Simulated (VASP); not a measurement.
Set up this calculation in VASP 6.6.1, as the native input.

* Task: relaxation of cell and atoms
* Functional: PBE
* Potentials or basis: VASP PAW PBE potentials, release 64 (Pr, B)
* Cutoff: 600 eV
* k mesh: 5 × 5 × 5
* Occupations: gaussian, width 0.2 eV
* Spin: no spin polarisation
* Dipole correction: no
* Further INCAR settings: ALGO = Normal; EDIFF = 1e-07; IBRION = 2; EDIFFG = -0.08; NSW = 36; ISIF = 3

The structure of Pr2B lies in POSCAR:

```
Pr2B
1.0
    0.0000000000      3.2159725600      3.2159725600
    3.2159725600      0.0000000000      3.2159725600
    3.2159725600      3.2159725600      0.0000000000
Pr B
2 1
Direct
    0.7500000000      0.7500000000      0.7500000000
    0.2500000000      0.2500000000      0.2500000000
    0.0000000000      0.0000000000      0.0000000000
```

The cell was generated, and may not be a known phase.

The input as run:

INCAR

```
SYSTEM = Pr2B
  PREC = Accurate
  ENCUT = 600
  EDIFF = 1E-7
  ISMEAR = 0
  SIGMA = 0.2
  LREAL = .False.
  LASPH = .True.
  NELM = 200
  ALGO = Normal
  ISIF = 3
  LWAVE = .False.
  LCHARG = .False.
  GGA = PE
  IBRION = 2
  NSW = 36
  EDIFFG = -0.08
  GGA_COMPAT = .False.
  NELMIN = 4
  LMAXMIX = 6
```

KPOINTS

```
Automatic mesh
0
Gamma
  5 5 5
  0 0 0
```

Potentials or basis: VASP PAW PBE potentials, release 64 (Pr, B).

Launch:

```console
$ cat potpaw_PBE.64/Pr/POTCAR potpaw_PBE.64/B/POTCAR > POTCAR
$ mpirun -np 1 vasp_std > vasp.out
```

Results of the run:

* Relaxed volume: 19.15 Å³/atom
* Relaxed cell: a = 4.331 Å, b = 4.331 Å, c = 4.331 Å, α = 60.00°, β = 60.00°, γ = 60.00°
* Space group after relaxing (to 0.1 Å): Fm-3m (No. 225)
* Energy gained by relaxing: 76.2 meV/atom
* Ionic steps: 2
* Pressure after relaxing: 0.0 GPa
* Band gap on the k mesh: zero (an odd number of electrons rules out a gap without spin polarisation)

Caveat: the highest band isn't always empty, so the run may have too few bands; spin-orbit coupling is left out, which moves the levels of the heavy elements; semilocal functionals describe open f shells poorly, which spoils levels, moments and volumes.

Run time: 8.8 min on 1 thread of Intel(R) Xeon(R) Processor (Emerald Rapids), with other jobs on the host, peak memory 0.22 GiB.

Follow-up:

There is a warning in the output of the VASP run above:

```
Your highest band is occupied at some k-points! Unless you are
performing a calculation for an insulator or semiconductor, without
unoccupied bands, you have included TOO FEW BANDS!! Please increase
the parameter NBANDS in file INCAR to ensure that the highest band
is unoccupied at all k-points. It is always recommended to include
a few unoccupied bands to accelerate the convergence of
molecular-dynamics runs (even for insulators or semiconductors),
since the presence of unoccupied bands improves wavefunction
prediction and helps to suppress 'band-crossings'.
```

With 18 bands the highest one wasn't always empty. A run without an empty band can't tell whether further states should be occupied, and if they should, its results are off.

The run was repeated with this line in the INCAR, and nothing else changed:

```
NBANDS = 26
```

The warning no longer appears.

|  | first run | second run |
| --- | --- | --- |
| relaxed volume per atom (Å³) | 19.15 | 19.21 |
| relaxed length of the first cell vector (Å) | 4.331 | 4.336 |

Here the values hardly move, which could only be known by checking.

Both runs used VASP 6.6.1, the later one in a build with local bug fixes. The second took 96 s on one core of an Intel Xeon Platinum 8259CL, on a shared host.
